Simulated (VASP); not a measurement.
Runs of VASP 6.6.1 on Si3Ge. The structure is that of space group Fm-3m (No. 225), or close to it. The cells are those of the table. 

| task | cell | k mesh | cutoff (eV) | gap on the mesh (eV) | pressure (GPa) | relaxed volume (Å³/atom) |
| --- | --- | --- | --- | --- | --- | --- |
| relaxation of cell and atoms | relaxed from a = 4.487 Å, angles 60.0°, 4 atoms | 6 × 6 × 6 | 600 | - | -0.1 | 16.18 |
| relaxation of cell and atoms | relaxed from a = 4.505 Å, angles 60.0°, 4 atoms | 12 × 12 × 12 | 600 | - | 0.0 | 15.91 |
| single point | a = 4.487 Å, angles 60.0°, 4 atoms | 4 × 4 × 4 | 520 | none | 0.0 | - |
| relaxation of cell and atoms | relaxed from a = 4.590 Å, angles 60.0°, 4 atoms | 4 × 4 × 4 | 600 | none | -0.1 | 15.98 |
| single point | a = 4.481 Å, angles 60.0°, 4 atoms | 12 × 12 × 12 | 520 | none | 0.0 | - |
| single point | a = 4.505 Å, angles 60.0°, 4 atoms | 6 × 6 × 6 | 520 | none | -0.1 | - |
| single point | a = 4.590 Å, angles 60.0°, 4 atoms | 4 × 4 × 4 | 520 | none | (a) | - |

Alike in all rows: level PBE; potentials or basis VASP PAW PBE potentials, release 64 (Si, Ge_d); no spin polarisation; smearing gaussian 0.1 eV.

Question: Fill in the values left out.

Answer: (a) -4.8.

Caveats: some runs use coarse meshes; the bands computed are all filled at some k points, so no gap is given (some runs).

A k mesh can miss the band edges, and the runs leave out spin-orbit coupling on Ge.

A gap of «none» marks levels without a gap at the run's occupations.

Wall time of the runs with 4 atoms in the input: PBE single point (4 runs), 6 to 34 s each; PBE cell relaxation (3 runs), 15 to 68 s each. They ran on one MPI rank of Intel Xeon 6975P-C (Granite Rapids). Launch command: `mpirun -np 1 vasp_std > vasp.out`. This isn't a like-for-like benchmark. The hosts were shared with other jobs.

A closer look at the VASP input:

There is a warning in the output of one of the VASP runs behind these results (Si3Ge, PBE, 12×12×12 mesh):

```
Your highest band is occupied at some k-points! Unless you are
performing a calculation for an insulator or semiconductor, without
unoccupied bands, you have included TOO FEW BANDS!! Please increase
the parameter NBANDS in file INCAR to ensure that the highest band
is unoccupied at all k-points. It is always recommended to include
a few unoccupied bands to accelerate the convergence of
molecular-dynamics runs (even for insulators or semiconductors),
since the presence of unoccupied bands improves wavefunction
prediction and helps to suppress 'band-crossings'.
```

With 17 bands the highest one wasn't always empty. A run without an empty band can't tell whether further states should be occupied, and if they should, its results are off.

The run was repeated with this line in the INCAR, all else as before:

```
NBANDS = 24
```

The warning no longer appears.

|  | first run | second run |
| --- | --- | --- |
| relaxed volume per atom (Å³) | 15.91 | 15.91 |
| relaxed length of the first cell vector (Å) | 4.481 | 4.481 |

Here the values hardly move, which could only be known by checking.

Both runs used VASP 6.6.1, the later one in a build with local bug fixes. The second took 147 s on one core of an Intel Xeon 6975P-C, on a shared host.
